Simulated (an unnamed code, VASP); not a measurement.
# BN (Qingsongite) in two plane-wave programs, part 2 of 2

One calculation is typed for both programs; each brings its own data sets and cutoff. How far apart do they land?

VASP 6.6.1 and the unnamed code.

So far. Step 3 (VASP: band structure, PBE): The run ends at a pressure of -0.65 GPa.

### Step 6. VASP: single point, PBE

Level of this step: PBE; plane waves and PAW (N_GW, B_GW) (VASP).

With cell and atoms fixed, the geometry can't cause a difference; cores, projectors, grids and the points listed under the comparison can. The cell compared in this pair holds 12.16 Å³, against 11.81 Å³ for the pair before.

INCAR reads:

```
SYSTEM = BN
PREC = Accurate
ENCUT = 450
EDIFF = 1E-08
NELM = 100
ISMEAR = 0
SIGMA = 0.01
LREAL = .FALSE.
ALGO = Normal
GGA = PE
NBANDS = 10
LORBIT = 11
LWAVE = .TRUE.
LCHARG = .FALSE.
KPAR = 8
```

POSCAR reads:

```
BN
1.0
    0.0000000000      1.8253972035      1.8253972035
    1.8253972035      0.0000000000      1.8253972035
    1.8253972035      1.8253972035      0.0000000000
N B
1 1
Direct
    0.7500000000      0.7500000000      0.7500000000
    0.0000000000      0.0000000000      0.0000000000
```

KPOINTS reads:

```
Automatic mesh
0
Gamma
8 8 8
0 0 0
```

Potentials, in the order of the species: N_GW and B_GW (PBE family, release 64).

On the command line:

```
$ mpirun -np 8 vasp_std
```

Numbers of over 12 decimals in the logs are rounded to 6 here.

Output:

```text
[banner, memory and clock lines left out]
running    8 mpi-ranks, on    1 nodes
[...]
[... a notice as in an earlier step ...]

 LDA part: xc-table for (Slater+PW92), standard interpolation
 POSCAR, INCAR and KPOINTS ok, starting setup
[...]
entering main loop
       N       E                     dE             d eps       ncg     rms          rms(c)
DAV:   1     0.255435046628E+02    0.25544E+02   -0.48985E+03   580   0.784E+02
DAV:   2    -0.173691219281E+02   -0.42913E+02   -0.40941E+02   700   0.231E+02
DAV:   3    -0.183314481446E+02   -0.96233E+00   -0.96020E+00   726   0.308E+01
DAV:   4    -0.183357424240E+02   -0.42943E-02   -0.42931E-02   696   0.220E+00
[...]
DAV:  13    -0.174421245071E+02   -0.52932E-07   -0.27493E-08   666   0.161E-03    0.749E-05
DAV:  14    -0.174421245210E+02   -0.13835E-07   -0.95577E-10   420   0.315E-04    0.298E-05
DAV:  15    -0.174421245200E+02    0.93513E-09   -0.81488E-11   374   0.140E-04
   1 F= -.17442125E+02 E0= -.17442125E+02  d E =-.453564-112
 writing wavefunctions
```

Hardware: 8 MPI ranks of Intel Xeon 6975P-C (Granite Rapids), shared host.

OUTCAR, selected parts (step 6):

```text
  Total       -0.8509580     -0.8509580     -0.8509580      0.0000000     -0.0000000      0.0000000
  in kB     -112.0770188   -112.0770188   -112.0770188      0.0000000     -0.0000000      0.0000000
  external PRESSURE =    -112.0770188 kB  Pullay stress =       0.0000000 kB

 POSITION                                       TOTAL-FORCE (eV/Angst)
 -----------------------------------------------------------------------------------
      2.73810      2.73810      2.73810         0.000000      0.000000     -0.000000
      0.00000      0.00000      0.00000        -0.000000     -0.000000      0.000000
 -----------------------------------------------------------------------------------
    total drift:                               -0.000001     -0.000001     -0.000001

  FREE ENERGIE OF THE ION-ELECTRON SYSTEM (eV)
  ---------------------------------------------------
  free  energy   TOTEN  =       -17.4421245200 eV

  energy  without entropy=      -17.4421245200  energy(sigma->0) =      -17.44212452

[... 1 part as in an earlier step ...]

[... 2 further parts left out ...]
[key lines of the parts left out:]
E-fermi :   7.2616
```

The run ends at a pressure of -11.21 GPa.

### Step 7. The unnamed code: single point, PBE

The same cell, functional, mesh and smearing now go to the unnamed code, which takes its cutoff from its data sets.

input.yaml reads:

```yaml
crystal:
  lattice:
    - [0.0, 1.8253972035, 1.8253972035]
    - [1.8253972035, 0.0, 1.8253972035]
    - [1.8253972035, 1.8253972035, 0.0]
  atoms:
    - { symbol: "N", position: [0.75, 0.75, 0.75] }
    - { symbol: B, position: [0.0, 0.0, 0.0] }
hamiltonian:
  xc: pbe
  pseudopotentials: { kind: paw }
kpoints:
  mp_grid: { grid: [8, 8, 8] }
scf:
  occupations: { method: gaussian, width: 0.01 }
  n_extra_bands: 4
output:
  forces: true
  stress: true
  eigenvalues: true
```

On the command line:

```
$ dft run input.yaml --threads 2 --pin off --max-ram 4608MiB --backend cpu --events-out ev --progress --plain --runs-dir out
```

Output:

```text
[...]
Crystal: 2 atoms, lattice volume = 12.165 Å³
Basis set: ecut = 420 eV, 259 PW (Γ), exchange–correlation on 36×36×36 points (8 copies of the dense FFT grid, shifted against one another)
Bands: 8, of which v1, the nominal top of the filled ones, is band 4 counted from 1 (3 counted from 0)
Symmetry: 24 space group operations
[...]
k-points: 29 of 512 (time reversal used)
[...]
Free energy (F): -542.269483 eV
[...]
Internal energy: -542.269483 eV  (E = F + TS)
E sigma→0 (E₀):  -542.269483 eV
Fermi energy:    12.929586 eV
[...]
--- Stress (GPa, compression-positive) ---
       -7.674173      -0.000000      -0.000000
       -0.000000      -7.674173       0.000000
        0.000000       0.000000      -7.674173
  P = ⅓ Tr σ = -7.6742 GPa (-76.742 kbar)
--- Band table (eV; the first three rows and the last of 29) ---
[...]
[key lines of the parts left out:]
SCF converged after 6 iterations
```

The job ended after 0.36 s (2 threads of AMD EPYC 7B13 (Zen 3), shared host; peak memory 0.3 GiB).

The run ends at a pressure of -7.67 GPa.

### Step 8. Differences

Compared:

| quantity | unnamed code | VASP | difference |
| --- | --- | --- | --- |
| gap on the k mesh (eV) | 4.439 | 4.426 | +0.013 |

Not compared: the pressure (VASP's GW data sets at this cutoff don't carry it). A gap on the mesh is an upper bound, since the band edges may lie between its points.

### Step 9. Other set-ups

Further runs change the set-up of one program: the unnamed code's method, potentials or start, or VASP's data sets, cutoff or form of LDA. The table gives the unnamed code less VASP for each quantity, since a change that brings one quantity closer may part another.

| run | gap on the k mesh (eV) |
| --- | --- |
| as above | 0.013 |
| unnamed code's all-electron LAPW method | 0.0091 |
| unnamed code's larger PAW set (cutoff 900 eV) | 0.0087 |
| norm-conserving potentials (cutoff 1240 eV) | 0.0070 |

Wall times of the further runs, in the table's order: the unnamed code 2 s, the unnamed code 0.69 s and the unnamed code 0.88 s, on 2 threads of AMD EPYC 7B13 (Zen 3), shared host.

### Step 10. Outcome

| Item | Value |
| --- | --- |
| difference in gap over the path points (band structure, PBE) | 0.012 eV |
| difference in gap on the k mesh (single point, PBE) | 0.013 eV |

The difference in gap on the k mesh is 0.013 eV (single point, PBE), within the 0.08 eV picked in this series as the mark of a large difference. Band structure, PBE, the unnamed code's all-electron LAPW method: the difference in gap over the path points goes from 0.012 to 0.0078 eV. Band structure, PBE, the unnamed code's larger PAW set (cutoff 900 eV): the difference in gap over the path points goes from 0.012 to 0.0072 eV. Band structure, PBE, norm-conserving potentials (cutoff 1240 eV): the difference in gap over the path points goes from 0.012 to 0.0051 eV. Single point, PBE, the unnamed code's all-electron LAPW method: the difference in gap on the k mesh goes from 0.013 to 0.0091 eV. Single point, PBE, the unnamed code's larger PAW set (cutoff 900 eV): the difference in gap on the k mesh goes from 0.013 to 0.0087 eV. Such differences can come from data sets, numerical settings and the points named under the comparisons, not from the functional's error against experiment.

### Rerun: too low a cutoff for the pressure

VASP's single point in step 6 has ENCUT = 450 eV. The stress converges more slowly with the cutoff than energy differences do. VASP takes it at a fixed set of plane waves, and what an incomplete set leaves out, the Pulay stress, makes the pressure too low and a relaxed cell too small. VASP doesn't warn of that.

Below, "first run" is VASP's single point in step 6. The reruns raise the cutoff. Changes from the first run's INCAR to the rerun's:

```diff
-ENCUT = 450
+ENCUT = 1120
```

Started by `mpirun -np 8 vasp_std`, the last run ends with:

```text
DAV:  13    -0.174573820000E+02   -0.40999E-07   -0.32991E-08   660   0.188E-03    0.109E-04
DAV:  14    -0.174573820126E+02   -0.12613E-07   -0.16609E-09   416   0.484E-04    0.354E-05
DAV:  15    -0.174573820107E+02    0.19172E-08   -0.15266E-10   370   0.257E-04
   1 F= -.17457382E+02 E0= -.17457382E+02  d E =-.705479-116
 writing wavefunctions
```

The runs side by side:

| run | ENCUT (eV) | pressure (GPa) | gap (eV) |
| --- | --- | --- | --- |
| first run | 450 | -11.21 | 4.426 |
| the same again | 450 | -11.21 | 4.426 |
| test | 580 | -7.75 | 4.432 |
| test | 720 | -7.93 | 4.431 |
| test | 900 | -7.80 | 4.431 |
| rerun | 1120 | -7.78 | 4.431 |

The last two rows agree within 0.001 eV and 0.02 GPa, so the tabulated values have converged to about that. The first run was on 8 MPI ranks of Intel Xeon 6975P-C (Granite Rapids), shared host. The later ones used another build of VASP 6.6.1, on AMD EPYC (Zen 3, Zen 4 and Zen 5) in virtual machines on shared hosts, so their times compare only roughly.

The following had the same fault, and got the rerun's setting too:

| run | quantity | first | rerun |
| --- | --- | --- | --- |
| PBE single point, POSCAR's first vector 2.556 Å (log not printed here) | pressure (GPa) | -0.65 | 2.92 |

The pressure goes from -11.21 to -7.78 GPa. This run's gap moves by 5.3 meV. The new pressure replaces the first one wherever that is printed or used.

Beside the unnamed code, whose run is unchanged (differences are the unnamed code less VASP):

| quantity | unnamed code | VASP, first | VASP, rerun | difference, first | difference, rerun |
| --- | --- | --- | --- | --- | --- |
| gap (eV), PBE single point, POSCAR's first vector 2.582 Å (step 6) and the unnamed code on PAW | 4.439 | 4.426 | 4.431 | +0.013 | +0.008 |

This hardly changes how far the two programs lie apart in the table.

[Lines on the potential files, build, host, timing and source positions are cut from VASP's logs without a mark.]

[Logs are printed without paths, hosts, clocks, repeated set-up lines and the standing remarks that a program may print on its own settings, such as how far it seeks lower states.]

[Hosts, paths, dates, database ids (printed as entryN), source tags and the programs' standing remarks are cut or masked in the printed files.]
